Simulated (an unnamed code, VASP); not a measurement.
# WO2: VASP beside the unnamed code, part 2 of 2

Aim: how closely do two programs agree when they are given the same cell, functional and k mesh? Of the first pair: The structure shown is the start of the unnamed-code relaxation below; VASP solves that cell, so the two are compared at the walk's first step.

VASP 6.6.1 and the unnamed code.

So far: Set-up; the unnamed code: relaxation, PBE; VASP: single point, PBE, start cell, pair 1.

## Step 4: Comparison

Known differences besides the potentials themselves: the unnamed code cuts the interaction across the vacuum, VASP repeats the sheet with a dipole correction (LDIPOL); the data sets hold 26 valence electrons in the unnamed code (on its default PAW (the set named soft_2) files) and 18 in VASP; the cutoff is 420 eV in the unnamed code and 520 eV in VASP. Total energies have different zeros and are not compared.

Forces (eV/Å; atoms numbered as in POSCAR):

| atom | unnamed code x, y, z | VASP x, y, z |
| --- | --- | --- |
| W1 | 0.000, 0.000, 0.000 | 0.000, 0.000, 0.000 |
| O2 | 0.000, 0.000, 1.841 | 0.000, 0.000, 2.333 |
| O3 | 0.000, 0.000, -1.841 | 0.000, 0.000, -2.333 |

The forces differ by 232 meV/Å r.m.s., which is 21.1 % of the r.m.s. force of 1.100 eV/Å (both taken over all components). Where the cell holds vacuum, a pressure given here is an average over it and none of the material.

## Step 5: What the set-up changes

Further runs change the set-up of one program: the unnamed code's method, potentials or start, or VASP's data sets, cutoff or form of LDA. The table gives that difference for each run.

| run | r.m.s. force difference (meV/Å) |
| --- | --- |
| as above | 232 |
| VASP with the data sets W_sv and O | 181 |

## Step 6: unnamed code: relaxation, PBE

This run makes the geometry at which the two programs are then compared.

The structure compared here is the end of the unnamed-code relaxation.

This is the run of step 2 again, met here at its other cell.

## Step 7: VASP: single point, PBE, relaxed cell, pair 2

The same cell, functional, mesh and smearing now go to VASP, with its own data sets.

INCAR reads:

```
SYSTEM = WO2
PREC = Accurate
ENCUT = 520
EDIFF = 1E-06
NELM = 120
ISMEAR = -1
SIGMA = 0.05
LREAL = .FALSE.
ALGO = Normal
GGA = PE
NBANDS = 15
LASPH = .TRUE.
LORBIT = 11
LWAVE = .FALSE.
LCHARG = .FALSE.
ISIF = 2
LDIPOL = .TRUE.
IDIPOL = 3
DIPOL = 0.5 0.5 0.331
LVHAR = .TRUE.
GGA_COMPAT = .FALSE.
EFERMI = MIDGAP
NELMDL = -8
KPAR = 2
```

POSCAR reads:

```
WO2
1.0
    2.8341185490      0.0000000032      0.0000000000
   -1.4170592772      2.4544186592      0.0000000000
    0.0000000000      0.0000000000     28.8607049008
W O
1 2
Direct
    0.6666666667      0.3333333333      0.3312275928
    0.0000000000      0.0000000000      0.3740466088
    0.0000000000      0.0000000000      0.2884085768
```

KPOINTS reads:

```
Automatic mesh
0
Gamma
12 12 1
0 0 0
```

PAW data sets: W and O (PBE family, release 64).

Run with:

```console
> mpirun -np 2 vasp_std
```

Numbers of over 12 decimals in the logs are rounded to 6 here.

The log of the run:

```text
[... set-up lines as in an earlier step ...]
 entering main loop
       N       E                     dE             d eps       ncg     rms          rms(c)
DAV:   1     0.162248807781E+03    0.16225E+03   -0.67558E+03   594   0.888E+02
DAV:   2    -0.115804580539E+02   -0.17383E+03   -0.15777E+03   958   0.208E+02
DAV:   3    -0.329699571196E+02   -0.21389E+02   -0.21163E+02   815   0.941E+01
DAV:   4    -0.333134463196E+02   -0.34349E+00   -0.34211E+00   711   0.139E+01
[...]
DAV:  20    -0.286836067726E+02   -0.70797E-05   -0.14404E-07   593   0.221E-03    0.371E-03
DAV:  21    -0.286836082265E+02   -0.14538E-05   -0.51820E-08   635   0.164E-03    0.160E-03
DAV:  22    -0.286836085229E+02   -0.29646E-06   -0.12962E-08   579   0.762E-04
   1 F= -.28683609E+02 E0= -.28683608E+02  d E =-.521477E-07
```

OUTCAR, selected parts (step 7):

```text
  Total        0.0646389      0.0646389      0.3004642      0.0000000     -0.0000000      0.0000000
  in kB        0.5158588      0.5158588      2.3978925      0.0000000     -0.0000000      0.0000000
  external PRESSURE =       1.1432033 kB  Pullay stress =       0.0000000 kB

 POSITION                                       TOTAL-FORCE (eV/Angst)
 -----------------------------------------------------------------------------------
      1.41706      0.81814      9.55946         0.000000      0.000000      0.000000
      0.00000      0.00000     10.79525        -0.000000     -0.000000      0.145324
      0.00000      0.00000      8.32367         0.000000      0.000000     -0.145324
 -----------------------------------------------------------------------------------
    total drift:                                0.000000     -0.000000      0.000006

  FREE ENERGIE OF THE ION-ELECTRON SYSTEM (eV)
  ---------------------------------------------------
  free  energy   TOTEN  =       -28.6836085229 eV

  energy  without entropy=      -28.6836084708  energy(sigma->0) =      -28.68360850

[... 1 part as in an earlier step ...]

[... 2 further parts left out ...]
[key lines of the parts left out:]
E-fermi :  -3.8028
```

## Step 8: Differences

What differs besides the data sets and the points named for the pairs above, as far as they apply: the data sets hold 26 valence electrons in the unnamed code (on its default PAW (the set named soft_2) files) and 18 in VASP. Total energies have different zeros and are not compared.

The two programs side by side:

| quantity | unnamed code | VASP | difference |
| --- | --- | --- | --- |
| gap on the k mesh (eV) | 1.370 | 1.322 | +0.048 |

Forces (eV/Å; atoms numbered as in POSCAR):

| atom | unnamed code x, y, z | VASP x, y, z |
| --- | --- | --- |
| W1 | 0.000, 0.000, 0.000 | 0.000, 0.000, 0.000 |
| O2 | 0.000, 0.000, 0.003 | 0.000, 0.000, 0.145 |
| O3 | 0.000, 0.000, -0.003 | 0.000, 0.000, -0.145 |

The forces differ by 67 meV/Å r.m.s., where the r.m.s. force is 0.002 eV/Å in the unnamed code and 0.069 eV/Å in VASP: the atoms lie near their places of rest in the unnamed code, so a percentage would say little (all taken over all components). A gap on the mesh is an upper bound, since the band edges may lie between its points; neither run holds spin-orbit coupling, which can move the band edges of a compound of W. Where the cell holds vacuum, a pressure given here is an average over it and none of the material.

## Step 9: Outcome

```json
{
  "r.m.s. force difference (single point, PBE, start cell, pair 1)": "21 % of the r.m.s. force",
  "r.m.s. force difference (single point, PBE, relaxed cell, pair 2)": "67 meV/Å",
  "difference in gap on the k mesh (single point, PBE, relaxed cell, pair 2)": "0.048 eV"
}
```

What this shows: The r.m.s. force difference is 21 % of the r.m.s. force (single point, PBE, start cell, pair 1), beyond the 3 % picked in this series as the mark of a large difference. The data sets hold unlike numbers of valence electrons (26 in the unnamed code and 18 in VASP), so part of the differences may come from the potentials. For single point, PBE, start cell, pair 1, no further run moves any of the tabulated differences by more than a quarter of its size. What causes the difference of the single point, PBE, relaxed cell, pair 2 pair stays open here. 1 further pair of this series is not shown here. How closely two codes agree says nothing of how well the functional describes the real material.

[Lines on the potential files, build, host, timing and source positions are cut from VASP's logs without a mark.]

[Logs are printed without paths, hosts, clocks, repeated set-up lines and the standing remarks that a program may print on its own settings, such as how far it seeks lower states.]

[Hosts, paths, dates, database ids (printed as entryN), source tags and the programs' standing remarks are cut or masked in the printed files.]

[VASP runs that did not converge can be left out without a line of their own.]
